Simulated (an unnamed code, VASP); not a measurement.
# Cross-check of SnO2 between VASP and the unnamed code, part 2 of 3

One calculation is typed for both programs; each brings its own data sets. How far apart do they land? The cell is taken from a series of runs on this material, whose earlier steps may have relaxed, scaled, displaced or heated it; both programs get it as it stands.

VASP 6.6.1 and the unnamed code.

So far: Starting point; the unnamed code: zone-centre phonons, PBE, pair 1; VASP: zone-centre phonons, PBE, pair 1.

## (3) VASP: zone-centre phonons, PBE, pair 1 (continued)

Level of this step: PBE; plane waves and PAW (Sn_d, O) (VASP).

Numbers of over 12 decimals in the logs are rounded to 6 here.

OUTCAR, selected parts (step 3):

```text
ion  position               nearest neighbor table
   1  0.333  0.667  0.348-   3 2.19   3 2.19   3 2.19   2 2.19   2 2.19   2 2.19
   2  0.667  0.333  0.391-   1 2.19   1 2.19   1 2.19
   3  0.667  0.333  0.306-   1 2.19   1 2.19   1 2.19

  LATTYP: Found a hexagonal cell.
 ALAT       =     3.1324402815
 C/A-ratio  =     9.1621858426

 Subroutine GETGRP returns: Found 12 space group operations
 (whereof  6 operations were pure point group operations)

The static configuration has the point symmetry C_3v.
 The point group associated with its full space group is D_3h.

 Found     19 irreducible k-points:

   k-points           NKPTS =     19   k-points in BZ     NKDIM =     19   number of bands    NBANDS=     19

   dimension x,y,z NGX =    28 NGY =   28 NGZ =  240
   dimension x,y,z NGXF=    56 NGYF=   56 NGZF=  480

   ENCUT  =  600.0 eV  44.10 Ry    6.64 a.u.   6.26  6.26 57.32*2*pi/ulx,y,z

   NELECT =      26.0000    total number of electrons

 k-points in reciprocal lattice and weights: Automatic mesh
   0.00000000  0.00000000  0.00000000       0.007
   0.08333333 -0.00000000  0.00000000       0.042
   0.16666667 -0.00000000  0.00000000       0.042
   0.25000000 -0.00000000  0.00000000       0.042
   0.33333333  0.00000000  0.00000000       0.042
   0.41666667 -0.00000000  0.00000000       0.042
   0.50000000 -0.00000000  0.00000000       0.021
   0.08333333  0.08333333  0.00000000       0.042
   0.16666667  0.08333333  0.00000000       0.083
[...]
0.33333333  0.25000000  0.00000000       0.083
   0.33333333  0.33333333  0.00000000       0.014

 average (electrostatic) potential at core
       1-112.4419       2 -80.3028       3 -80.3028

  Total       -0.8914149     -0.8914149      0.0826214     -0.0000000      0.0000000      0.0000000
  in kB       -5.8561520     -5.8561520      0.5427815     -0.0000000      0.0000000      0.0000000
  external PRESSURE =      -3.7231742 kB  Pullay stress =       0.0000000 kB

  energy-cutoff  :      600.00
  volume of cell :      243.88
      direct lattice vectors                 reciprocal lattice vectors
     3.132440282  0.000000000  0.000000000     0.319239925  0.184313257  0.000000000
    -1.566220141  2.712772860  0.000000000     0.000000000  0.368626513  0.000000000
     0.000000000  0.000000000 28.700000000     0.000000000  0.000000000  0.034843206

 POSITION                                       TOTAL-FORCE (eV/Angst)
 -----------------------------------------------------------------------------------
     -0.00000      1.80852     10.00000        -0.000000     -0.000000      0.000000
      1.56622      0.90426     11.22766         0.000000      0.000000      0.065708
      1.56622      0.90426      8.77234         0.000000     -0.000000     -0.065708
 -----------------------------------------------------------------------------------
    total drift:                                0.000002     -0.000001     -0.000088

 Eigenvectors and eigenvalues of the dynamical matrix
 ----------------------------------------------------

   1 f  =   18.517292 THz   116.347579 2PiTHz  617.670387 cm-1    76.581333 meV
             X         Y         Z           dx          dy          dz
     -0.000000  1.808515 10.000000     0.000000   -0.000000    0.000000
      1.566220  0.904258 11.227663    -0.000000    0.000000   -0.707107
      1.566220  0.904258  8.772337    -0.000000    0.000000    0.707107

   2 f  =   14.924362 THz    93.772534 2PiTHz  497.823144 cm-1    61.722176 meV
             X         Y         Z           dx          dy          dz
     -0.000000  1.808515 10.000000     0.000000   -0.000000    0.460500
      1.566220  0.904258 11.227663    -0.000000    0.000000   -0.627670
      1.566220  0.904258  8.772337    -0.000000    0.000000   -0.627670

   3 f  =    9.507014 THz    59.734334 2PiTHz  317.119868 cm-1    39.317835 meV
             X         Y         Z           dx          dy          dz
     -0.000000  1.808515 10.000000     0.373460    0.269114   -0.000000
      1.566220  0.904258 11.227663    -0.509286   -0.366989   -0.000000
      1.566220  0.904258  8.772337    -0.509286   -0.366989   -0.000000

   4 f  =    9.507014 THz    59.734334 2PiTHz  317.119868 cm-1    39.317835 meV
             X         Y         Z           dx          dy          dz
     -0.000000  1.808515 10.000000    -0.269114    0.373460   -0.000000
      1.566220  0.904258 11.227663     0.366989   -0.509286   -0.000000
      1.566220  0.904258  8.772337     0.366989   -0.509286   -0.000000

   5 f/i=    0.004889 THz     0.030721 2PiTHz    0.163093 cm-1     0.020221 meV
             X         Y         Z           dx          dy          dz
     -0.000000  1.808515 10.000000    -0.000000   -0.000000    0.887660
      1.566220  0.904258 11.227663    -0.000000   -0.000000    0.325623
      1.566220  0.904258  8.772337    -0.000000   -0.000000    0.325623

   6 f/i=    0.005044 THz     0.031694 2PiTHz    0.168256 cm-1     0.020861 meV
             X         Y         Z           dx          dy          dz
     -0.000000  1.808515 10.000000    -0.752342   -0.471261   -0.000000
      1.566220  0.904258 11.227663    -0.275847   -0.172788   -0.000000
      1.566220  0.904258  8.772337    -0.275847   -0.172788   -0.000000

   7 f/i=    0.005044 THz     0.031694 2PiTHz    0.168256 cm-1     0.020861 meV
             X         Y         Z           dx          dy          dz
     -0.000000  1.808515 10.000000    -0.471261    0.752342   -0.000000
      1.566220  0.904258 11.227663    -0.172788    0.275847   -0.000000
      1.566220  0.904258  8.772337    -0.172788    0.275847   -0.000000

   8 f/i=    3.107030 THz    19.522048 2PiTHz  103.639380 cm-1    12.849640 meV
             X         Y         Z           dx          dy          dz
     -0.000000  1.808515 10.000000    -0.000000   -0.000000    0.000000
      1.566220  0.904258 11.227663    -0.413403    0.573670    0.000000
      1.566220  0.904258  8.772337     0.413403   -0.573670    0.000000

   9 f/i=    3.107030 THz    19.522048 2PiTHz  103.639380 cm-1    12.849640 meV
             X         Y         Z           dx          dy          dz
     -0.000000  1.808515 10.000000    -0.000000    0.000000   -0.000000
      1.566220  0.904258 11.227663     0.573670    0.413403   -0.000000
      1.566220  0.904258  8.772337    -0.573670   -0.413403   -0.000000

 ELASTIC MODULI CONTR FROM IONIC RELAXATION (kBar)
 Direction    XX          YY          ZZ          XY          YZ          ZX
 --------------------------------------------------------------------------------
 XX          -8.9814     -0.2881    -45.3089     -0.0000      0.0000      0.0000
 YY          -0.2881     -8.9814    -45.3089     -0.0000     -0.0000      0.0000
 ZZ         -45.3089    -45.3089   -442.9386     -0.0000     -0.0000      0.0000
 XY          -0.0000     -0.0000     -0.0000     -4.3466      0.0000      0.0000
 YZ           0.0000     -0.0000     -0.0000      0.0000     -0.0000      0.0000
 ZX           0.0000      0.0000      0.0000      0.0000     -0.0000      0.0000
 --------------------------------------------------------------------------------
```

The gap is read on the k-mesh alone, so it is an upper bound where the band edges lie off the mesh. Energies printed during the response cycles are not total energies of the cell.

## (4) Comparison

Known differences besides the potentials themselves: fixed occupations in the unnamed code, narrow Gaussian smearing in VASP; the unnamed code cuts the interaction across the vacuum, VASP repeats the sheet without a dipole correction; the cutoff is 420 eV in the unnamed code and 600 eV in VASP. Total energies have different zeros and are not compared.

The two programs side by side:

```
                                                   quantity  unnamed   VASP  difference
optical mode 1 to 2 (imaginary, printed as negative) (cm⁻¹)  -115.9  -103.6       -12.3
                                 optical mode 3 to 4 (cm⁻¹)   312.0   317.1     -1.61 %
                                      optical mode 5 (cm⁻¹)   499.0   497.8     +0.24 %
                                      optical mode 6 (cm⁻¹)   617.1   617.7     -0.09 %
```

Modes are paired by rising frequency, not by their patterns, so a pair may set unlike modes beside each other; they are those without the splitting of longitudinal modes. Where the cell holds vacuum, a pressure given here is an average over it and none of the material.

## (5) VASP: zone-centre phonons, PBE, pair 2

Second derivatives magnify differences that forces hide, and they need a tight electronic threshold.

INCAR

```
SYSTEM = SnO2
PREC = Accurate
ENCUT = 600
EDIFF = 1E-08
NELM = 120
ISMEAR = 0
SIGMA = 0.01
LREAL = .FALSE.
ALGO = Normal
GGA = PE
NBANDS = 19
LORBIT = 11
LWAVE = .FALSE.
LCHARG = .FALSE.
ISIF = 2
IBRION = 8
LASPH = .TRUE.
GGA_COMPAT = .FALSE.
EFERMI = MIDGAP
NELMDL = -8
KPAR = 2
```

POSCAR

```
SnO2
1.0
    3.1634545417      0.0000000000      0.0000000000
   -1.5817272708      2.6859137224      0.0000000000
    0.0000000000      0.0000000000     28.7000000000
Sn O
1 2
Direct
    0.3325572542      0.6651145085      0.3484320557
    0.6670547062      0.3341094125      0.3912102749
    0.6670547062      0.3341094125      0.3056538364
```

KPOINTS

```
Automatic mesh
0
Gamma
12 12 1
0 0 0
```

Potentials, in the order of the species: Sn_d and O (PBE family, release 64).

Run with:

```
mpirun -np 2 vasp_std
```

What it wrote:

```text
[... set-up lines as in an earlier step ...]
 entering main loop
       N       E                     dE             d eps       ncg     rms          rms(c)
DAV:   1     0.255368275794E+03    0.25537E+03   -0.12337E+04  1786   0.125E+03
DAV:   2     0.187075325416E+02   -0.23666E+03   -0.22836E+03  2263   0.286E+02
DAV:   3    -0.185595583124E+02   -0.37267E+02   -0.36915E+02  1934   0.135E+02
DAV:   4    -0.197008262184E+02   -0.11413E+01   -0.11404E+01  2340   0.294E+01
[...]
DAV:  26    -0.167207083916E+02   -0.38464E-07   -0.48407E-10  1718   0.191E-04    0.121E-05
DAV:  27    -0.167207084154E+02   -0.23784E-07    0.52090E-11  1632   0.904E-05    0.626E-06
DAV:  28    -0.167207084252E+02   -0.97998E-08    0.68262E-11  1588   0.663E-05
   1 F= -.16720708E+02 E0= -.16720708E+02  d E =0.000000E+00
 Linear response reoptimize wavefunctions to high precision
DAV:   1    -0.167207084299E+02   -0.47226E-08    0.12219E-10  1552   0.395E-05
DAV:   2    -0.167207084299E+02   -0.23647E-10    0.13360E-10  1516   0.179E-05
 Linear response DOF=           6
 Linear response progress:
[...]
RMM:  17    -0.357613066821E+00    0.94833E-09   -0.23992E-07  2669   0.129E-04    0.145E-07
RMM:  18    -0.357613066168E+00    0.65370E-09   -0.24253E-07  2740   0.129E-04    0.196E-07
RMM:  19    -0.357613066825E+00   -0.65756E-09   -0.23687E-07  2452   0.128E-04    0.839E-08
 first order change of Fermi-energy   0.30941E-01
 force on displaced ion       2 direction 2 :  -0.000  -2.199  -0.214
 Linear response progress:
  Degree of freedom:   6/  6
       N       E                     dE             d eps       ncg     rms          rms(c)
RMM:   1    -0.410705091867E+00   -0.41071E+00    0.22722E-01  3291   0.402E+00
RMM:   2    -0.399743374991E+00    0.10962E-01   -0.13192E-02  2892   0.830E-01    0.206E-01
RMM:   3    -0.400147361982E+00   -0.40399E-03   -0.22973E-03  2996   0.327E-01    0.851E-02
RMM:   4    -0.400533627861E+00   -0.38627E-03   -0.24750E-04  3004   0.125E-01    0.706E-02
[...]
RMM:  22    -0.400883936299E+00    0.64249E-08   -0.14171E-07  3189   0.115E-04    0.212E-07
RMM:  23    -0.400883935010E+00    0.12887E-08   -0.14368E-07  3140   0.114E-04    0.114E-07
RMM:  24    -0.400883934825E+00    0.18485E-09   -0.13066E-07  2967   0.114E-04    0.529E-08
 first order change of Fermi-energy  -0.87102E+00
 force on displaced ion       2 direction 3 :  -0.000  -0.234 -16.960
 Linear response finished
```

Parts of OUTCAR (step 5):

```text
  Total       -1.4035619     -0.3625357      0.0829645     -0.0000000      0.0000000      0.0000000
  in kB       -9.2216067     -2.3819124      0.5450886     -0.0000000      0.0000000      0.0000000
  external PRESSURE =      -3.6861435 kB  Pullay stress =       0.0000000 kB

 POSITION                                       TOTAL-FORCE (eV/Angst)
 -----------------------------------------------------------------------------------
     -0.00000      1.78644     10.00000        -0.000000     -0.005717      0.000000
      1.58173      0.89739     11.22773         0.000000      0.002858      0.065836
      1.58173      0.89739      8.77227         0.000000      0.002858     -0.065836
 -----------------------------------------------------------------------------------
    total drift:                                0.000001      0.000869     -0.000075

[... 2 further parts left out ...]
```

## (6) the unnamed code: zone-centre phonons, PBE, pair 2

The same cell, functional and mesh now go to the unnamed code, which takes its cutoff from its data sets.

The cell is taken from a series of runs on this material, whose earlier steps may have relaxed, scaled, displaced or heated it; both programs get it as it stands.

input.yaml

```yaml
crystal:
  lattice:
    - [3.1634545417, 0.0, 0.0]
    - [-1.5817272708, 2.6859137224, 0.0]
    - [0.0, 0.0, 28.7]
  atoms:
    - { symbol: Sn, position: [0.3325572542, 0.6651145085, 0.3484320557] }
    - { symbol: O, position: [0.6670547062, 0.3341094125, 0.391210275] }
    - { symbol: O, position: [0.6670547062, 0.3341094125, 0.3056538365] }
  periodic: [true, true, false]
kpoints:
  mp_grid: { grid: [12, 12, 1] }
hamiltonian:
  xc: pbe
  pseudopotentials: { kind: paw, paw: { folder: soft_1 } }
scf:
  occupations: { method: fixed }
output:
  eigenvalues: true
phonons:
  method: dfpt
```

Run with:

```
dft run input.yaml --threads 4 --pin off --max-ram 16384MiB --backend cpu --events-out ev --progress --plain --runs-dir out
```

What it wrote:

```text
[...]
Crystal: 3 atoms, lattice volume = 243.857 Å³
Basis set: ecut = 420 eV, 4715 PW (Γ), exchange–correlation on 48×48×384 points (8 copies of the dense FFT grid, shifted against one another)
Bands: 17, of which v1, the nominal top of the filled ones, is band 13 counted from 1 (12 counted from 0)
Symmetry: 4 space group operations
[...]
k-point 2: bands = [... 9 lower, -10.2230, -10.0774, -9.3264, -8.8711, -6.7005, -1.7496, -0.2411, 0.2253]
  k-point 42: bands = [... 9 lower, -11.5799, -11.4409, -9.9512, -8.4516, -4.5279, -3.0291, 0.9464, 1.2070]
[...]
ASR residual: 1.900e-4 → 0.000e0 eV/Å²; symmetrization residual: 1.372e-5 eV/Å²
[...]
ASR residual per site (eV/Å²): 1.90e-4 1.44e-5 7.16e-6
  Γ frequencies (cm⁻¹): -132.32 -97.69 0.00 0.00 0.00 307.39 316.30 499.01 617.10
[...]
[key lines of the parts left out:]
SCF converged after 10 iterations
Free energy (F): -7157.137461 eV
Fermi energy:    -8.380403 eV
```

Wall time 48 s (4 threads of Arm Neoverse V1, shared host); peak memory 0.97 GiB.

## (7) Comparison

Both answers:

```
                                              quantity  unnamed   VASP  difference
optical mode 1 (imaginary, printed as negative) (cm⁻¹)  -132.3  -120.8       -11.5
optical mode 2 (imaginary, printed as negative) (cm⁻¹)   -97.7   -82.3       -15.4
                                 optical mode 3 (cm⁻¹)   307.4   312.6     -1.67 %
                                 optical mode 4 (cm⁻¹)   316.3   321.5     -1.61 %
                                 optical mode 5 (cm⁻¹)   499.0   497.7     +0.26 %
                                 optical mode 6 (cm⁻¹)   617.1   617.6     -0.08 %
```

Modes are paired by rising frequency, not by their patterns, so a pair may set unlike modes beside each other; they are those without the splitting of longitudinal modes. Where the cell holds vacuum, a pressure given here is an average over it and none of the material.

## (8) the unnamed code: zone-centre phonons, PBE, pair 3

Second derivatives magnify differences that forces hide, and they need a tight electronic threshold.

The cell is taken from a series of runs on this material, whose earlier steps may have relaxed, scaled, displaced or heated it; both programs get it as it stands.

input.yaml, the sections that differ from step 6:

```yaml
crystal:
  lattice:
    - [3.1014260212, 0.0, 0.0]
    - [-1.5507130106, 2.7396319968, 0.0]
    - [0.0, 0.0, 28.7]
  atoms:
    - { symbol: Sn, position: [0.3340194245, 0.668038849, 0.3484320557] }
    - { symbol: O, position: [0.666323621, 0.3326472421, 0.3912104699] }
    - { symbol: O, position: [0.666323621, 0.3326472421, 0.3056536416] }
  periodic: [true, true, false]
# kpoints, hamiltonian, scf, output, phonons: as in step 6
```

What it wrote:

```text
[...]
Crystal: 3 atoms, lattice volume = 243.857 Å³
Basis set: ecut = 420 eV, 4727 PW (Γ), exchange–correlation on 48×48×384 points (8 copies of the dense FFT grid, shifted against one another)
Bands: 17, of which v1, the nominal top of the filled ones, is band 13 counted from 1 (12 counted from 0)
Symmetry: 4 space group operations
[...]
k-point 2: bands = [... 9 lower, -10.1401, -10.0934, -9.2438, -8.8744, -6.6926, -1.7640, -0.3613, 0.2265]
  k-point 42: bands = [... 9 lower, -11.5927, -11.4239, -9.9515, -8.4418, -4.4799, -3.2335, 0.8262, 1.2051]
[...]
ASR residual: 1.578e-4 → 0.000e0 eV/Å²; symmetrization residual: 1.345e-5 eV/Å²
[...]
ASR residual per site (eV/Å²): 1.58e-4 1.82e-5 2.03e-5
  Γ frequencies (cm⁻¹): -132.55 -97.31 0.00 0.00 0.00 307.31 316.39 499.01 617.09
[...]
[key lines of the parts left out:]
SCF converged after 10 iterations
Free energy (F): -7157.137286 eV
Fermi energy:    -8.380453 eV
```

The job ended after 49 s (4 threads of Arm Neoverse V1, shared host; peak memory 0.97 GiB).

(Continued in part 3 of 3.)

[Lines on the potential files, build, host, timing and source positions are cut from VASP's logs without a mark.]

[Logs are printed without paths, hosts, clocks, repeated set-up lines and the standing remarks that a program may print on its own settings, such as how far it seeks lower states.]

[Hosts, paths, dates, database ids (printed as entryN), source tags and the programs' standing remarks are cut or masked in the printed files.]

[VASP runs that did not converge can be left out without a line of their own.]
